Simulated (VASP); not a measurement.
# Which magnetic order does free-standing square Co monolayer, spacing 2.5 A take?, part 3 of 4

Wanted: the lowest of several collinear orders of free-standing square Co monolayer, spacing 2.5 A.

VASP 6.6.1, plane waves and PAW; the level of theory is named at each step.

So far, largest spin moment in the PAW sphere (μB): step 2 (relax in the ferromagnetic state, PBE) 2.03; step 4 (magnetic order, start order AFM 1, signs +--+, PBE, from moments of both signs) 1.71; step 5 (magnetic order, start order AFM 2, signs ++--, PBE, from moments of both signs) 1.89.

## 6. Magnetic order, start order ferri 3, signs +++-

Level of this step: PBE, spin-polarised, from moments of both signs; plane waves and PAW (Co) (VASP).

Contents of INCAR:

```
SYSTEM = Co
PREC = Normal
ENCUT = 350
EDIFF = 1E-06
NELM = 150
ISMEAR = 1
SIGMA = 0.05
LREAL = .FALSE.
ALGO = Normal
GGA = PE
NBANDS = 32
ISPIN = 2
MAGMOM = 2 2 2 -2
LMAXMIX = 4
LORBIT = 11
LWAVE = .FALSE.
LCHARG = .FALSE.
KPAR = 2
AMIX = 0.2
BMIX = 1E-04
AMIX_MAG = 0.8
BMIX_MAG = 1E-04
```

Contents of POSCAR:

```
Co
1.0
    5.0000000000      0.0000000000      0.0000000000
    0.0000000000      5.0000000000      0.0000000000
    0.0000000000      0.0000000000     14.0000000000
Co
4
Direct
    0.0000000000      0.0000000000      0.5000000000
    0.0000000000      0.5000000000      0.5000000000
    0.5000000000      0.0000000000      0.5000000000
    0.5000000000      0.5000000000      0.5000000000
```

Contents of KPOINTS:

```
Automatic mesh
0
Gamma
5 5 1
0 0 0
```

The projector-augmented-wave data sets are Co (PBE family, release 64).

Launch:

```
$ mpirun -np 2 vasp_std
```

What it wrote:

```text
[... set-up lines as in an earlier step ...]
 entering main loop
       N       E                     dE             d eps       ncg     rms          rms(c)
DAV:   1     0.165768969189E+03    0.16577E+03   -0.10043E+04   768   0.651E+02
DAV:   2    -0.145294159461E+02   -0.18030E+03   -0.16595E+03   784   0.202E+02
DAV:   3    -0.212845158852E+02   -0.67551E+01   -0.65795E+01   912   0.488E+01
DAV:   4    -0.213802388825E+02   -0.95723E-01   -0.95628E-01   944   0.663E+00
[...]
DAV:   8    -0.215509587757E+02    0.89063E+00   -0.15981E+01   968   0.338E+01    0.302E+01
DAV:   9    -0.194764612464E+02    0.20745E+01   -0.21255E+00  1008   0.213E+01    0.178E+01
DAV:  10    -0.190590430848E+02    0.41742E+00   -0.77108E-01  1136   0.121E+01    0.117E+01
[... 130 further cycles ...]
DAV: 141    -0.191800726916E+02    0.64644E-02   -0.78362E-04   848   0.242E-01    0.161E+00
DAV: 142    -0.191801918088E+02   -0.11912E-03   -0.16099E-04   792   0.108E-01    0.164E+00
DAV: 143    -0.191788068729E+02    0.13849E-02   -0.60848E-05   776   0.850E-02    0.160E+00
DAV: 144    -0.191822976801E+02   -0.34908E-02   -0.23047E-04   768   0.943E-02    0.178E+00
[...]
DAV: 148    -0.191847418416E+02   -0.13837E-02   -0.44041E-05   792   0.546E-02    0.154E+00
DAV: 149    -0.191853052172E+02   -0.56338E-03   -0.11536E-05   840   0.412E-02    0.153E+00
DAV: 150    -0.191856704976E+02   -0.36528E-03   -0.91150E-06   784   0.220E-02
 -----------------------------------------------------------------------------
|                                                                             |
|           W    W    AA    RRRRR   N    N  II  N    N   GGGG   !!!           |
|           W    W   A  A   R    R  NN   N  II  NN   N  G    G  !!!           |
|           W    W  A    A  R    R  N N  N  II  N N  N  G       !!!           |
|           W WW W  AAAAAA  RRRRR   N  N N  II  N  N N  G  GGG   !            |
|           WW  WW  A    A  R   R   N   NN  II  N   NN  G    G                |
|           W    W  A    A  R    R  N    N  II  N    N   GGGG   !!!           |
|                                                                             |
|     The electronic self-consistency was not achieved in the given           |
|     number of steps (NELM). The forces and other quantities evaluated       |
|     might not be reliable so examine the results carefully. If you find     |
|     spurious results, we suggest increasing NELM, if you were close to      |
|     convergence or switching to a different ALGO or adjusting the           |
|     density mixing parameters otherwise.                                    |
|                                                                             |
 -----------------------------------------------------------------------------

   1 F= -.19185670E+02 E0= -.19186618E+02  d E =0.284189E-02  mag=     5.5573
```

It took 87 s on 2 MPI ranks of Intel Xeon 6975P-C (Granite Rapids), shared host; peak memory 0.49 GiB.

Parts of OUTCAR (step 6):

```text
 spin component 1
 k-point     1 :       0.0000    0.0000    0.0000
  band No.  band energies     occupation
    ...
     15      -4.0338      1.00000
     16      -4.0338      1.00000
     17      -3.1048      1.00000
     18      -3.1048      1.00000
     19      -3.0141      1.00000
     20      -2.4331     -0.02423
     21      -2.3827     -0.00079
     22      -1.8508     -0.00000
     23      -1.4118      0.00000
     24      -1.4118      0.00000
    ...

 k-point     2 :       0.2000    0.0000    0.0000
  band No.  band energies     occupation
    ...
     17      -3.2651      1.00000
     18      -3.1173      1.00000
     19      -3.1075      1.00000
     20      -2.8684      1.00000
     21      -2.5434      0.93308
     22      -2.4008     -0.00368
     23      -1.4432      0.00000
     24      -0.9181      0.00000
     25       1.3882      0.00000
     26       1.8105      0.00000
    ...

  Total      -10.8356722    -10.8356722     -1.6718628      0.0000000      0.0000000      0.0000000
  in kB      -49.6019095    -49.6019095     -7.6532017      0.0000000      0.0000000      0.0000000
  external PRESSURE =     -35.6190069 kB  Pullay stress =       0.0000000 kB

 POSITION                                       TOTAL-FORCE (eV/Angst)
 -----------------------------------------------------------------------------------
      0.00000      0.00000      7.00000         0.000000      0.000000      0.000000
      0.00000      2.50000      7.00000         0.000000      0.000000      0.000000
      2.50000      0.00000      7.00000         0.000000      0.000000      0.000000
      2.50000      2.50000      7.00000         0.000000      0.000000      0.000000
 -----------------------------------------------------------------------------------
    total drift:                                0.000000      0.000000     -0.000000

  FREE ENERGIE OF THE ION-ELECTRON SYSTEM (eV)
  ---------------------------------------------------
  free  energy   TOTEN  =       -19.1856704976 eV

  energy  without entropy=      -19.1885123861  energy(sigma->0) =      -19.18661779

 magnetization (x)
# of ion       s       p       d       tot
------------------------------------------
    1        0.010  -0.005   2.069   2.074
    2        0.044  -0.006   2.062   2.100
    3        0.044  -0.006   2.062   2.100
    4       -0.051  -0.030  -0.192  -0.272
--------------------------------------------------
tot          0.047  -0.048   6.002   6.002

[... 8 parts as in an earlier step ...]

[... 16 further parts left out ...]
[key lines of the parts left out:]
E-fermi :  -2.5118
```

The electronic loop did not meet EDIFF within NELM cycles, so this run is left out of the comparison.

## 7. No spin polarisation

This step: PBE, no spin polarisation; plane waves and PAW (Co) (VASP 6.6.1).

A run without spin shows what magnetism as such gains.

INCAR, as its differences from that of step 6:

```diff
@@ -10,6 +10,3 @@
 GGA = PE
-NBANDS = 32
-ISPIN = 2
-MAGMOM = 2 2 2 -2
-LMAXMIX = 4
+NBANDS = 24
 LORBIT = 11
```

POSCAR is that of step 6.

KPOINTS is that of step 6.

Launch:

```
$ mpirun -np 2 vasp_std
```

What it wrote:

```text
[... set-up lines as in an earlier step ...]
 entering main loop
       N       E                     dE             d eps       ncg     rms          rms(c)
DAV:   1     0.164935376934E+03    0.16494E+03   -0.10199E+04   288   0.871E+02
DAV:   2    -0.958539265781E+01   -0.17452E+03   -0.16588E+03   312   0.274E+02
DAV:   3    -0.196834466758E+02   -0.10098E+02   -0.92764E+01   384   0.641E+01
DAV:   4    -0.201315330573E+02   -0.44809E+00   -0.42710E+00   328   0.168E+01
DAV:   5    -0.201485676421E+02   -0.17035E-01   -0.17007E-01   400   0.239E+00    0.141E+01
DAV:   6    -0.178176850270E+02    0.23309E+01   -0.22729E+01   384   0.512E+01    0.516E+00
DAV:   7    -0.175816191629E+02    0.23607E+00   -0.16927E+00   360   0.113E+01    0.320E+00
DAV:   8    -0.175226113289E+02    0.59008E-01   -0.26474E-01   408   0.221E+00    0.187E+00
DAV:   9    -0.175047317976E+02    0.17880E-01   -0.43675E-01   352   0.214E+00    0.131E+00
DAV:  10    -0.174855969199E+02    0.19135E-01   -0.18151E-01   312   0.170E+00    0.645E-01
DAV:  11    -0.174896380642E+02   -0.40411E-02   -0.94445E-02   336   0.966E-01    0.693E-01
DAV:  12    -0.174784915937E+02    0.11146E-01   -0.82495E-02   344   0.645E-01    0.370E-01
DAV:  13    -0.174842207349E+02   -0.57291E-02   -0.33760E-02   312   0.583E-01    0.471E-01
DAV:  14    -0.174778762224E+02    0.63445E-02   -0.27425E-02   328   0.540E-01    0.208E-01
DAV:  15    -0.174825535315E+02   -0.46773E-02   -0.12589E-02   312   0.452E-01    0.376E-01
DAV:  16    -0.174780048836E+02    0.45486E-02   -0.10230E-02   312   0.395E-01    0.147E-01
DAV:  17    -0.174815780505E+02   -0.35732E-02   -0.22882E-03   312   0.336E-01    0.301E-01
DAV:  18    -0.174784910128E+02    0.30870E-02   -0.15732E-03   312   0.299E-01    0.108E-01
DAV:  19    -0.174810284673E+02   -0.25375E-02   -0.46767E-04   312   0.261E-01    0.240E-01
DAV:  20    -0.174787507453E+02    0.22777E-02   -0.37009E-04   304   0.238E-01    0.804E-02
DAV:  21    -0.174806874642E+02   -0.19367E-02   -0.30037E-04   304   0.211E-01    0.191E-01
DAV:  22    -0.174789083572E+02    0.17791E-02   -0.24178E-04   304   0.193E-01    0.603E-02
DAV:  23    -0.174804742583E+02   -0.15659E-02   -0.19923E-04   304   0.172E-01    0.154E-01
DAV:  24    -0.174790885113E+02    0.13857E-02   -0.15922E-04   304   0.156E-01    0.456E-02
DAV:  25    -0.174803387218E+02   -0.12502E-02   -0.13278E-04   304   0.139E-01    0.125E-01
DAV:  26    -0.174793075536E+02    0.10312E-02   -0.10290E-04   304   0.128E-01    0.349E-02
DAV:  27    -0.174802480443E+02   -0.94049E-03   -0.85145E-05   288   0.114E-01    0.103E-01
DAV:  28    -0.174794629642E+02    0.78508E-03   -0.66083E-05   288   0.105E-01    0.275E-02
DAV:  29    -0.174801893175E+02   -0.72635E-03   -0.55075E-05   288   0.941E-02    0.859E-02
DAV:  30    -0.174795844409E+02    0.60488E-03   -0.44011E-05   288   0.852E-02    0.227E-02
[...]
DAV:  62    -0.174801119727E+02    0.36671E-05   -0.94344E-09   144   0.143E-03    0.123E-02
DAV:  63    -0.174801145255E+02   -0.25527E-05   -0.69406E-09   144   0.126E-03    0.136E-02
DAV:  64    -0.174801117238E+02    0.28017E-05   -0.50795E-09   144   0.106E-03    0.126E-02
DAV:  65    -0.174801139086E+02   -0.21849E-05   -0.38450E-09   144   0.942E-04    0.136E-02
DAV:  66    -0.174801100783E+02    0.38303E-05   -0.52622E-09   144   0.959E-04    0.131E-02
DAV:  67    -0.174801127651E+02   -0.26867E-05   -0.41533E-09   144   0.946E-04    0.138E-02
DAV:  68    -0.174801114304E+02    0.13346E-05   -0.20991E-09   144   0.695E-04    0.130E-02
DAV:  69    -0.174801135920E+02   -0.21616E-05   -0.20095E-09   144   0.637E-04    0.135E-02
DAV:  70    -0.174801118522E+02    0.17398E-05   -0.16063E-09   144   0.599E-04    0.130E-02
DAV:  71    -0.174801130598E+02   -0.12077E-05   -0.10627E-09   144   0.487E-04    0.135E-02
DAV:  72    -0.174801112624E+02    0.17974E-05   -0.11668E-09   144   0.487E-04    0.132E-02
DAV:  73    -0.174801113969E+02   -0.13454E-06   -0.85420E-10   144   0.409E-04
   1 F= -.17480111E+02 E0= -.17476249E+02  d E =-.115860E-01
```

Elapsed: 16 s, on 2 MPI ranks; peak memory 0.38 GiB; 30 s of CPU time.

From OUTCAR (step 7):

```text
   k-points           NKPTS =      6   k-points in BZ     NKDIM =      6   number of bands    NBANDS=     24

   NELECT =      36.0000    total number of electrons

 E-fermi :  -3.1822

 k-point     1 :       0.0000    0.0000    0.0000
  band No.  band energies     occupation
    ...
     10      -4.1261      2.00000
     11      -3.6297      2.00000
     12      -3.6297      2.00000
     13      -3.3682      2.00000
     14      -3.3682      2.00000
     15      -3.0851     -0.01915
     16      -3.0663     -0.00501
     17      -3.0663     -0.00501
     18      -2.9422     -0.00000
     19      -2.9422     -0.00000
    ...

  Total      -14.7437284    -14.7437284     -0.1585190      0.0000000      0.0000000      0.0000000
  in kB      -67.4916211    -67.4916211     -0.7256444      0.0000000      0.0000000      0.0000000
  external PRESSURE =     -45.2362955 kB  Pullay stress =       0.0000000 kB

 POSITION                                       TOTAL-FORCE (eV/Angst)
 -----------------------------------------------------------------------------------
      0.00000      0.00000      7.00000        -0.000000      0.000000     -0.000000
      0.00000      2.50000      7.00000        -0.000000     -0.000000      0.000000
      2.50000      0.00000      7.00000        -0.000000      0.000000      0.000000
      2.50000      2.50000      7.00000         0.000000     -0.000000      0.000000
 -----------------------------------------------------------------------------------
    total drift:                                0.000000      0.000000     -0.000000

  FREE ENERGIE OF THE ION-ELECTRON SYSTEM (eV)
  ---------------------------------------------------
  free  energy   TOTEN  =       -17.4801113969 eV

  energy  without entropy=      -17.4685254343  energy(sigma->0) =      -17.47624941

[... 7 parts as in an earlier step ...]

[... 9 further parts left out ...]
```

This run has no spin polarisation, so a moment on Co, if there is one, isn't seen.

Numbers from this step:

```
electronic cycles       : 73
free energy (TOTEN)     : -17.48 eV
energy at zero smearing : -17.48 eV
Fermi energy            : -3.182 eV
```

Energy at zero smearing: -17.47625 eV.

## 8. Summary

This step: collinear magnetic orders, PBE; plane waves and PAW (VASP 6.6.1).

No new run; the numbers come from the runs before.

This step gave:

```
mean moment in the lowest run         : 2.03 μB
constant fitted for the nearest pairs : 108.0 meV
```

Orders, by row:

| order | signs | energy above the lowest (meV/magnetic atom) | total moment (μB) | mean moment on carriers (μB) | gap on the mesh (eV) | signs at the end, of the atoms given a moment |
| --- | --- | --- | --- | --- | --- | --- |
| fm | ++++ | 0 | 7.904 | 2.03 | 0 | ++++ |
| afm 1 | +--+ | 432.1 | 0 | 1.712 | 0 | +--+ |
| afm 2 | ++-- | 255.3 | 0 | 1.89 | 0 | ++-- |
| nm |  | 627.4 | 0 | 0 | 0 | - |

E = E0 - sum over pairs, each once, of J e_i.e_j with unit vectors; J > 0 favours parallel moments; fitted to the orders that kept their signs. Exchange, by row:

```
 pair  distance, in the start or the relaxed cell (Å)  J (meV)
Co-Co                                             2.5      108
Co-Co                                            3.54    9.809
```

## Going back: LASPH was left off

The main run discussed here is from an earlier part, so its input isn't shown above.

The input of the single point of Co at PBE with MAGMOM = 2 -2 -2 2 doesn't set LASPH, which is off by default. Inside the PAW spheres, exchange and correlation then miss part of what the density's non-spherical shape contributes. That usually matters most for d and f shells, such as those of Co, and VASP doesn't warn of it.

The rerun turns LASPH on. Its thresholds are tighter too, and the first input is also run with tightened thresholds, to tell their effect from the setting's. Changes to INCAR:

```diff
-EDIFF = 1E-06
+EDIFF = 1E-08
-NELM = 150
+NELM = 300
+LASPH = .TRUE.
```

Before and after:

| run | LASPH | largest atomic moment (μB) | wall time |
| --- | --- | --- | --- |
| first run | off | 1.712 | 14 s |
| tighter thresholds | off | 1.712 | 54 s |
| rerun | on | 1.799 | 65 s |

The first run was on 2 MPI ranks of Intel Xeon 6975P-C (Granite Rapids), shared host. The new runs used another build of VASP 6.6.1, on 2 MPI ranks of AMD EPYC (Zen 4) in a virtual machine, shared host.

The same test was made on these other runs of the study:

| run | quantity | first | rerun | wall time, on various hosts |
| --- | --- | --- | --- | --- |
| PBE relaxation, MAGMOM 2 2 2 2, EDIFF 1e-05 | largest atomic moment (μB) | 2.030 | 2.021 | 12 s (2 ranks) → 48 s (2 ranks) |
| PBE single point, MAGMOM 2 2 2 2, EDIFF 1e-06 | moment of the cell (μB) | 7.904 | 7.919 | 12 s (2 ranks) → 45 s (2 ranks) |
|  | largest atomic moment (μB) | 2.030 | 2.033 |  |
| PBE single point, MAGMOM 2 2 -2 -2, EDIFF 1e-06 | largest atomic moment (μB) | 1.890 | 1.898 | 19 s (2 ranks) → 1.8 min (2 ranks) |
| PBE single point, MAGMOM 2 2 2 2, EDIFF 1e-05 | largest atomic moment (μB) | 2.030 | 2.021 | 11 s (2 ranks) → 24 s (2 ranks) |

These results rest on several runs, and are worked out again from their reruns, with all of each rerun's changes:

| result | first | from the reruns | change |
| --- | --- | --- | --- |
| energy above the lowest, afm 1 (meV/magnetic atom) | 432.1 | 343.9 | -88.2 |

The largest atomic moment goes from 1.712 to 1.799 μB (+5.1 %). With all the reruns' changes together, the energy above the lowest, afm 1 comes to 343.9 meV/magnetic atom in place of 432.1.

The new values don't simply replace the first ones:

- PBE single point, MAGMOM 2 2 2 2, EDIFF 1e-06. Another new run of this study, on the same cell and mesh, lies 6 meV a cell lower, so this rerun isn't in the lowest state.

## Going back to the run that failed

The single point in step 6 didn't reach self-consistency in the 150 steps that NELM allowed. Late in its longest cycle it stood at:

```text
DAV: 148    -0.191847418416E+02   -0.13837E-02   -0.44041E-05   792   0.546E-02    0.154E+00
DAV: 149    -0.191853052172E+02   -0.56338E-03   -0.11536E-05   840   0.412E-02    0.153E+00
DAV: 150    -0.191856704976E+02   -0.36528E-03   -0.91150E-06   784   0.220E-02
```

VASP says so:

```text
 -----------------------------------------------------------------------------
|                                                                             |
|           W    W    AA    RRRRR   N    N  II  N    N   GGGG   !!!           |
|           W    W   A  A   R    R  NN   N  II  NN   N  G    G  !!!           |
|           W    W  A    A  R    R  N N  N  II  N N  N  G       !!!           |
|           W WW W  AAAAAA  RRRRR   N  N N  II  N  N N  G  GGG   !            |
|           WW  WW  A    A  R   R   N   NN  II  N   NN  G    G                |
|           W    W  A    A  R    R  N    N  II  N    N   GGGG   !!!           |
|                                                                             |
|     The electronic self-consistency was not achieved in the given           |
|     number of steps (NELM). The forces and other quantities evaluated       |
|     might not be reliable so examine the results carefully. If you find     |
|     spurious results, we suggest increasing NELM, if you were close to      |
|     convergence or switching to a different ALGO or adjusting the           |
|     density mixing parameters otherwise.                                    |
|                                                                             |
 -----------------------------------------------------------------------------
```

The first run and the new tries:

| run | outcome | wall time |
| --- | --- | --- |
| first run | not converged after 150 cycles | 87 s |
| the same settings | not converged after 150 cycles | 2.3 min |
| more electronic steps | converged after 370 cycles | 5.6 min |

The first run was on 2 MPI ranks of Intel Xeon 6975P-C (Granite Rapids), shared host. The new runs used another build of VASP 6.6.1, on 4 MPI ranks of AMD EPYC (Zen 3) in a virtual machine, shared host. The input that converged differs from the first in these lines:

```diff
-NELM = 150
+NELM = 400
```

Started by `mpirun -np 4 vasp_std`, it ends with:

```text
DAV: 368    -0.191930389193E+02   -0.57462E-03   -0.25808E-05   784   0.531E-02    0.994E-01
DAV: 369    -0.191931169176E+02   -0.77998E-04   -0.29624E-06   704   0.129E-02    0.990E-01
DAV: 370    -0.191931164058E+02    0.51183E-06   -0.40429E-07   552   0.499E-03
   1 F= -.19193116E+02 E0= -.19193166E+02  d E =0.147908E-03  mag=     5.3120
```

Among its results: energy -19.1932 eV; no gap; moment of the cell 5.312 μB. It met EDIFF with the density's residual, rms(c), still at 0.099, so the density is only roughly settled. The atoms that started with a large moment end with +2.04, +2.06, +2.06 and -0.56 μB. A cycle that is hard to converge can have several self-consistent states close together, and this doesn't show that it found the lowest.

(Continued in part 4 of 4.)

[Lines on the potential files, build, host, timing and source positions are cut from VASP's logs without a mark.]

[Logs are printed without paths, hosts, clocks, repeated set-up lines and the standing remarks that a program may print on its own settings, such as how far it seeks lower states.]

[Hosts, paths, dates, database ids (printed as entryN), source tags and the programs' standing remarks are cut or masked in the printed files.]

[In band tables of VASP the shares of atoms and orbitals are scaled to a sum of 1 inside the atoms' spheres.]

[Runs that stopped without an error message from VASP are left out.]
